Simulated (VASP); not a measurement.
# Os in VASP: further runs

Runs on Os. Level: PBE. Tasks: single point, relaxation of the atoms.

Program: VASP 6.6.1. These are calculated values, not measurements. Logs are shortened: lines on timing, memory, paths and dates and some standing lists are left out, and cuts for length are marked.

## (1) The cell of the first run

The cell holds a slab with vacuum, 7 atoms: a = 2.753 Å, b = 2.753 Å, c = 28.053 Å, α = 90.00°, β = 90.00°, γ = 120.00°.

## (2) Single point, PBE ((0 0 1) slab, atoms relaxed)

INCAR reads:

```
SYSTEM = Os
PREC = Accurate
ENCUT = 520
EDIFF = 1E-6
ISMEAR = 0
SIGMA = 0.1
LREAL = .FALSE.
LASPH = .TRUE.
NELM = 100
ALGO = Fast
ISIF = 2
LWAVE = .FALSE.
LCHARG = .TRUE.
LDIPOL = .TRUE.
IDIPOL = 3
DIPOL = 0.5 0.5 0.500
GGA = PE
LELF = .TRUE.
LVHAR = .TRUE.
LVACPOTAV = .TRUE.
NBANDS = 37
```

KPOINTS reads:

```
regular mesh
0
G
  15 15 1
  0 0 0
```

POSCAR reads:

```
Os
1.0
    2.7528310569      0.0000000000      0.0000000000
   -1.3764155284      2.3840216276      0.0000000000
    0.0000000000      0.0000000000     28.0528968982
Os
7
Direct
    0.3333333333      0.6666666667      0.2698251798
    0.6666666667      0.3333333333      0.3445362743
    0.3333333333      0.6666666667      0.4219852498
    0.6666666667      0.3333333333      0.5000000020
    0.3333333333      0.6666666667      0.5780147473
    0.6666666667      0.3333333333      0.6554637274
    0.3333333333      0.6666666667      0.7301748193
```

Potentials or basis: VASP PAW PBE potentials, release 64 (Os).

On the command line:

```
> cat potpaw_PBE.64/Os/POTCAR > POTCAR
> mpirun -np 1 vasp_std > vasp.out
```

OUTCAR:

```text
SYSTEM = Os
   PREC = Accurate
   ENCUT = 520
   EDIFF = 1E-6
   ISMEAR = 0
   LREAL = .FALSE.
   LASPH = .TRUE.
   NELM = 100
   ISIF = 2
   GGA = PE

 ion  position               nearest neighbor table
   1  0.333  0.667  0.270-   2 2.63   2 2.63   2 2.63
   2  0.667  0.333  0.345-   1 2.63   1 2.63   1 2.63   3 2.69   3 2.69   3 2.69
   3  0.333  0.667  0.422-   2 2.69   2 2.69   2 2.69   4 2.70   4 2.70   4 2.70
   4  0.667  0.333  0.500-   5 2.70   5 2.70   5 2.70   3 2.70   3 2.70   3 2.70
   5  0.333  0.667  0.578-   6 2.69   6 2.69   6 2.69   4 2.70   4 2.70   4 2.70
   6  0.667  0.333  0.655-   7 2.63   7 2.63   7 2.63   5 2.69   5 2.69   5 2.69
   7  0.333  0.667  0.730-   6 2.63   6 2.63   6 2.63

  LATTYP: Found a hexagonal cell.
 ALAT       =     2.7528310569
 C/A-ratio  =    10.1905624858

  Lattice vectors:

 A1 = (   2.7528310569,   0.0000000000,   0.0000000000)
 A2 = (  -1.3764155284,   2.3840216276,   0.0000000000)
 A3 = (   0.0000000000,   0.0000000000,  28.0528968982)

Analysis of symmetry for initial positions (statically):
=====================================================================
 Subroutine PRICEL returns:
 Original cell was already a primitive cell.

 Routine SETGRP: Setting up the symmetry group for a
 hexagonal supercell.

 Subroutine GETGRP returns: Found 12 space group operations
 (whereof 12 operations were pure point group operations)
 out of a pool of 24 trial point group operations.

The static configuration has the point symmetry D_3h.

Analysis of symmetry for dynamics (positions and initial velocities):
=====================================================================
 Subroutine PRICEL returns:
 Original cell was already a primitive cell.

 Routine SETGRP: Setting up the symmetry group for a
 hexagonal supercell.

 Subroutine GETGRP returns: Found 12 space group operations
 (whereof 12 operations were pure point group operations)
 out of a pool of 24 trial point group operations.

The dynamic configuration has the point symmetry D_3h.

 Subroutine INISYM returns: Found 12 space group operations
 (whereof 12 operations are pure point group operations),
 and found     1 'primitive' translations

----------------------------------------------------------------------------------------

                                     Primitive cell

  volume of cell :     184.1058

  direct lattice vectors                    reciprocal lattice vectors
     2.752831057  0.000000000  0.000000000     0.363262394  0.209729641  0.000000000
    -1.376415528  2.384021628  0.000000000     0.000000000  0.419459282  0.000000000
     0.000000000  0.000000000 28.052896898     0.000000000  0.000000000  0.035646942

  length of vectors
     2.752831057  2.752831057 28.052896898     0.419459282  0.419459282  0.035646942

  position of ions in fractional coordinates (direct lattice)
     0.333333333  0.666666667  0.269825180
     0.666666667  0.333333333  0.344536274
     0.333333333  0.666666667  0.421985250
     0.666666667  0.333333333  0.500000002
     0.333333333  0.666666667  0.578014747
     0.666666667  0.333333333  0.655463727
     0.333333333  0.666666667  0.730174819

  ion indices of the primitive-cell ions
   primitive index   ion index
                 1           1
                 2           2
                 3           3
                 4           4
                 5           5
                 6           6
                 7           7

----------------------------------------------------------------------------------------

 KPOINTS: regular mesh

Automatic generation of k-mesh.
 Grid dimensions read from file:
 generate k-points for:   15   15    1

 Generating k-lattice:

  Cartesian coordinates                     Fractional coordinates (reciprocal lattice)
     0.024217493  0.013981976  0.000000000     0.066666667 -0.000000000  0.000000000
     0.000000000  0.027963952  0.000000000     0.000000000  0.066666667  0.000000000
     0.000000000  0.000000000  0.035646942     0.000000000  0.000000000  1.000000000

  Length of vectors
     0.027963952  0.027963952  0.035646942

  Shift w.r.t. Gamma in fractional coordinates (k-lattice)
     0.000000000  0.000000000  0.000000000

 Subroutine IBZKPT returns following result:
 ===========================================

 Found     27 irreducible k-points:

 Following reciprocal coordinates:
            Coordinates               Weight
  0.000000  0.000000  0.000000      1.000000
  0.066667  0.000000  0.000000      6.000000
  0.133333 -0.000000  0.000000      6.000000
  0.200000  0.000000  0.000000      6.000000
  0.266667 -0.000000  0.000000      6.000000
  0.333333  0.000000  0.000000      6.000000
[... 16 lines left out ...]
  0.333333  0.200000  0.000000     12.000000
  0.400000  0.200000  0.000000      6.000000
 [... further k-points ...]
   k-points           NKPTS =     27   k-points in BZ     NKDIM =     27   number of bands    NBANDS=     37
   number of dos      NEDOS =    301   number of ions     NIONS =      7
   total plane-waves  NPLWV =  84000
   dimension x,y,z NGX =    20 NGY =   20 NGZ =  210
   dimension x,y,z NGXF=    40 NGYF=   40 NGZF=  420
   ions per type =               7
   NGX,Y,Z   is equivalent  to a cutoff of  12.08, 12.08, 12.44 a.u.
   NGXF,Y,Z  is equivalent  to a cutoff of  24.16, 24.16, 24.89 a.u.
 SYSTEM =  Os
   PREC   = accura    normal or accurate (medium, high low for compatibility)
   ISTART =      0    job   : 0-new  1-cont  2-samecut
   ICHARG =      2    charge: 1-file 2-atom 10-const
   ISPIN  =      1    spin polarized calculation?
   LNONCOLLINEAR =      F non collinear calculations
   LSORBIT =      F    spin-orbit coupling
   LASPH  =      T    aspherical Exc in radial PAW
   ENCUT  =  520.0 eV  38.22 Ry    6.18 a.u.   5.12  5.12 52.16*2*pi/ulx,y,z
   NELM   =    100;   NELMIN=  2; NELMDL= -5     # of ELM steps
   EDIFF  = 0.1E-05   stopping-criterion for ELM
   LREAL  =      F    real-space projection
   EDIFFG = 0.1E-04   stopping-criterion for IOM
   NSW    =      0    number of steps for IOM
   IBRION =     -1    ionic relax: 0-MD 1-quasi-New 2-CG
   NFREE  =      0    steps in history (QN), initial steepest desc. (CG)
   ISIF   =      2    stress and relaxation
   ISYM   =      2    0-nonsym 1-usesym 2-fastsym
   POTIM  = 0.5000    time-step for ionic-motion
   TEBEG  =    0.0;   TEEND  =   0.0 temperature during run
   PSTRESS=    0.0 pullay stress
   NELECT =      56.0000    total number of electrons
   NUPDOWN=      -1.0000    fix difference up-down
   EMIN   =  10.00;   EMAX   =-10.00  energy-range for DOS
   EFERMI =   0.00;   METHOD = LEGACY
   ISMEAR =     0;   SIGMA  =   0.10  broadening in eV -4-tet -1-fermi 0-gaus
   EFERMI_NEDOS =   21; number of points for ismear=-14 and -15
   IALGO  =     68    algorithm
   IMIX   =      4    mixing-type and parameters
     AMIX     =   0.40;   BMIX     =  1.00
     AMIX_MAG =   1.60;   BMIX_MAG =  1.00
  volume/ion in A,a.u.               =      26.30       177.49
  Fermi-wavevector in a.u.,A,eV,Ry     =   1.100986  2.080561 16.492568  1.212170
  Thomas-Fermi vector in A             =   2.237406
   LORBIT       =      0    0 simple, 1 ext, 2 COOP (PROOUT), +10 PAW based schemes
   GGA     = PE    functional components
   LHFCALC =     F    Hartree Fock is set to
   AEXX    =    0.0000 exact exchange contribution
   IVDW    =     0    specifies the selected vdW correction
   LEPSILON=     F    determine dielectric tensor
   LRPA    =     F    only Hartree local field effects (RPA)
 non-spin polarized calculation
 RMM-DIIS sequential band-by-band and
 Gauss-broadening in eV      SIGMA  =   0.10
  energy-cutoff  :      520.00
  volume of cell :      184.11
 maximum number of plane-waves:      4990
   NGX = 11   NGY = 11   NGZ =105

 dipolmoment           0.000000      0.000000     -0.000000 electrons x Angstroem

 number of electron      55.9999998 magnetization

 dipolmoment           0.000000      0.000000      0.000000 electrons x Angstroem

 Free energy of the ion-electron system (eV)
  ---------------------------------------------------
  entropy T*S    EENTRO =        -0.03090213
  ext. energy  EPLUGINS =         0.00000000
  ---------------------------------------------------
  free energy    TOTEN  =       -76.33080715 eV

  energy without entropy =      -76.29990502  energy(sigma->0) =      -76.31535609

 E-fermi :   2.5853     XC(G=0):  -8.2987

 val. band max:        2.5832679084   @ k =   0.2000   0.2000   0.0000
 cond. band min:       2.5966971115   @ k =   0.1333  -0.0000   0.0000
 fundamental gap:      0.0134292032
 Fermi energy:         2.5852520517

 k-point     1 :       0.0000    0.0000    0.0000
  band No.  band energies     occupation
      1      -8.0183      2.00000
      2      -7.4817      2.00000
      3      -6.5313      2.00000
      4      -5.5474      2.00000
      5      -5.0460      2.00000
      6      -4.8949      2.00000
[... 29 lines left out ...]
     36       3.4957      0.00000
     37       3.4957      0.00000

 k-point     2 :       0.0667    0.0000    0.0000
  band No.  band energies     occupation
      1      -7.8442      2.00000
      2      -7.3126      2.00000
      3      -6.3672      2.00000
      4      -5.3798      2.00000
      5      -4.8831      2.00000
      6      -4.7259      2.00000
[... 29 lines left out ...]
     36       3.4664      0.00000
     37       3.6189      0.00000

 k-point     3 :       0.1333   -0.0000    0.0000
  band No.  band energies     occupation
      1      -7.3444      2.00000
      2      -6.8329      2.00000
      3      -5.9123      2.00000
      4      -4.9229      2.00000
      5      -4.4432      2.00000
      6      -4.2675      2.00000
[... 29 lines left out ...]
     36       3.3969      0.00000
     37       3.9414      0.00000
[... 761 lines left out ...]
 k-point    23 :       0.3333    0.2000    0.0000
  band No.  band energies     occupation
      1      -4.0094      2.00000
      2      -4.0087      2.00000
      3      -3.7357      2.00000
      4      -3.6936      2.00000
      5      -3.2619      2.00000
      6      -3.1723      2.00000
[... 29 lines left out ...]
     36       6.8715      0.00000
     37       7.0668      0.00000

 k-point    24 :       0.4000    0.2000    0.0000
  band No.  band energies     occupation
      1      -4.0587      2.00000
      2      -4.0437      2.00000
      3      -3.7929      2.00000
      4      -3.6749      2.00000
      5      -3.3160      2.00000
      6      -3.1985      2.00000
[... 29 lines left out ...]
     36       7.5655      0.00000
     37       7.8587      0.00000

 [... further k-points ...]

------------------------ aborting loop because EDIFF is reached ----------------------------------------

  FORCE on cell =-STRESS in cart. coord.  units (eV):
  Direction    XX          YY          ZZ          XY          YZ          ZX
  --------------------------------------------------------------------------------------
  -------------------------------------------------------------------------------------
  Total       -4.2472727     -4.2472727     -0.1554964     -0.0000000      0.0000000      0.0000000
  in kB      -36.9618131    -36.9618131     -1.3532044     -0.0000000      0.0000000      0.0000000
  external PRESSURE =     -25.0922769 kB  Pullay stress =       0.0000000 kB

 VOLUME and BASIS-vectors are now :
 -----------------------------------------------------------------------------
  energy-cutoff  :      520.00
  volume of cell :      184.11
      direct lattice vectors                 reciprocal lattice vectors
     2.752831057  0.000000000  0.000000000     0.363262394  0.209729641  0.000000000
    -1.376415528  2.384021628  0.000000000     0.000000000  0.419459282  0.000000000
     0.000000000  0.000000000 28.052896898     0.000000000  0.000000000  0.035646942

 POSITION                                       TOTAL-FORCE (eV/Angst)
 -----------------------------------------------------------------------------------
     -0.00000      1.58935      7.56938         0.000000     -0.000000      0.014799
      1.37642      0.79467      9.66524        -0.000000      0.000000     -0.014929
     -0.00000      1.58935     11.83791         0.000000      0.000000      0.000835
      1.37642      0.79467     14.02645        -0.000000     -0.000000      0.000000
     -0.00000      1.58935     16.21499         0.000000      0.000000     -0.000835
      1.37642      0.79467     18.38766        -0.000000     -0.000000      0.014929
     -0.00000      1.58935     20.48352         0.000000     -0.000000     -0.014799
 -----------------------------------------------------------------------------------
    total drift:                               -0.000000      0.000000      0.000002

  FREE ENERGIE OF THE ION-ELECTRON SYSTEM (eV)
  ---------------------------------------------------
  free  energy   TOTEN  =       -76.3308071547 eV

  energy  without entropy=      -76.2999050205  energy(sigma->0) =      -76.31535609

 vacuum level on the upper side and lower side of the slab         7.913         7.913
```

Wall time 3.5 min (1 thread of Intel Xeon 6975P-C (Granite Rapids), shared host); peak memory 0.34 GiB.

Results:

* Free energy: -76.3308 eV
* Largest force: 0.015 eV/Å
* Band gap on the k mesh: none (metal or under the smearing width)
* Work function of the upper face: 5.33 eV
* Work function of the lower face: 5.33 eV

Forces on the atoms (eV/Å):
```
Os   0.000  0.000  0.015
Os   0.000  0.000 -0.015
Os   0.000  0.000  0.001
Os   0.000  0.000  0.000
Os   0.000  0.000 -0.001
Os   0.000  0.000  0.015
Os   0.000  0.000 -0.015
```

The run has no spin-orbit coupling, so splittings on Os are missing.

## (3) Relaxation of the atoms, PBE ((0 0 1) slab, atoms relaxed)

INCAR reads:

```
ALGO = Fast ; DIPOL = 0.5 0.5 0.500
EDIFF = 1E-6 ; EDIFFG = -0.02
ENCUT = 520 ; GGA = PE
IBRION = 2 ; IDIPOL = 3
ISIF = 2 ; ISMEAR = 0
LASPH = True ; LCHARG = False
LDIPOL = True ; LREAL = False
LWAVE = False ; NELM = 100
NSW = 80 ; PREC = Accurate
SIGMA = 0.1
```

KPOINTS reads:

```
k-points
0
Gamma
  15 15 1
```

POSCAR reads:

```
Os
1.0
    2.7528310569      0.0000000000      0.0000000000
   -1.3764155284      2.3840216276      0.0000000000
    0.0000000000      0.0000000000     28.0528968982
Os
7
Direct
    0.3333333333      0.6666666667      0.2673520680
    0.6666666667      0.3333333333      0.3449013787
    0.3333333333      0.6666666667      0.4224506893
    0.6666666667      0.3333333333      0.5000000000
    0.3333333333      0.6666666667      0.5775493107
    0.6666666667      0.3333333333      0.6550986213
    0.3333333333      0.6666666667      0.7326479320
```

Potentials or basis: VASP PAW PBE potentials, release 64 (Os).

On the command line:

```
> cat potpaw_PBE.64/Os/POTCAR > POTCAR
> mpirun -np 1 vasp_std > vasp.out
```

Wall time 15 min (1 thread of Intel Xeon 6975P-C (Granite Rapids), shared host); peak memory 0.38 GiB.

The run converged. Its results:

```yaml
Free_energy: -76.3256 eV
Energy_gained_by_relaxing: 11.9 meV/atom
Ionic_steps: 11
Largest_force_after_relaxing: 0.009 eV/Å
```

Forces on the atoms (eV/Å):
```
Os   0.000  0.000 -0.001
Os   0.000  0.000 -0.002
Os   0.000  0.000  0.009
Os   0.000  0.000  0.000
Os   0.000  0.000 -0.009
Os   0.000  0.000  0.002
Os   0.000  0.000  0.001
```

Step by step:
| step | energy change (eV) | largest force (eV/Å) | pressure (GPa) |
| --- | --- | --- | --- |
| 1 | 0.0000 | 0.9601 | -4.62 |
| 2 | -0.0759 | 0.2818 | -3.19 |
| 3 | -0.0765 | 0.1969 | -3.33 |
| 4 | -0.0806 | 0.0582 | -3.17 |
| 5 | -0.0807 | 0.0576 | -3.14 |
| 6 | -0.0814 | 0.0472 | -3.04 |
| 7 | -0.0824 | 0.0365 | -2.84 |
| 8 | -0.0830 | 0.0449 | -2.41 |
| 9 | -0.0830 | 0.0380 | -2.51 |
| 10 | -0.0829 | 0.0722 | -2.57 |
| 11 | -0.0831 | 0.0089 | -2.52 |

Final structure:
```
Os
1.0
     2.75283    0.00000    0.00000
    -1.37642    2.38402    0.00000
     0.00000    0.00000   28.05290
Os
7
Direct
  0.33333 0.66667 0.26982
  0.66667 0.33333 0.34458
  0.33333 0.66667 0.42189
  0.66667 0.33333 0.50000
  0.33333 0.66667 0.57811
  0.66667 0.33333 0.65542
  0.33333 0.66667 0.73018
```

Levels at points of the mesh, in eV from the Fermi level:
| k point | band 22 | band 23 | band 24 | band 25 | band 26 | band 27 | band 28 | band 29 | band 30 | band 31 |
| --- | --- | --- | --- | --- | --- | --- | --- | --- | --- | --- |
| (0.00, 0.00, 0.00) | -2.52 | -2.38 | -2.38 | -2.22 | -2.22 | -1.52 | -1.25 | -1.25 | -0.66 | -0.66 |

Caveat: the bands computed are all filled at some k points, so no gap is given.

The «fundamental gap» in VASP's log is the distance between the sampled levels on either side of the Fermi energy, which even a metal has on a finite mesh.

Checking the settings:

There is a warning in the output of one of the VASP runs behind these results (Os, PBE, 15×15×1 mesh):

```
Your highest band is occupied at some k-points! Unless you are
performing a calculation for an insulator or semiconductor, without
unoccupied bands, you have included TOO FEW BANDS!! Please increase
the parameter NBANDS in file INCAR to ensure that the highest band
is unoccupied at all k-points. It is always recommended to include
a few unoccupied bands to accelerate the convergence of
molecular-dynamics runs (even for insulators or semiconductors),
since the presence of unoccupied bands improves wavefunction
prediction and helps to suppress 'band-crossings'.
```

With 33 bands the highest one wasn't always empty. A run without an empty band can't tell whether further states should be occupied, and if they should, its results are off.

So the calculation was run again with this line in the INCAR, and nothing else changed:

```
NBANDS = 47
```

The warning no longer appears.

|  | first run | second run |
| --- | --- | --- |
| energy per atom, σ → 0 (eV) | -10.9019 | -10.9022 |
| pressure (GPa) | -2.52 | -2.47 |

Here the values hardly move, which could only be known by checking.

Both runs used VASP 6.6.1, the later one in a build with local bug fixes. The second took 22 min on one core of an Intel Xeon Platinum 8259CL, on a shared host.
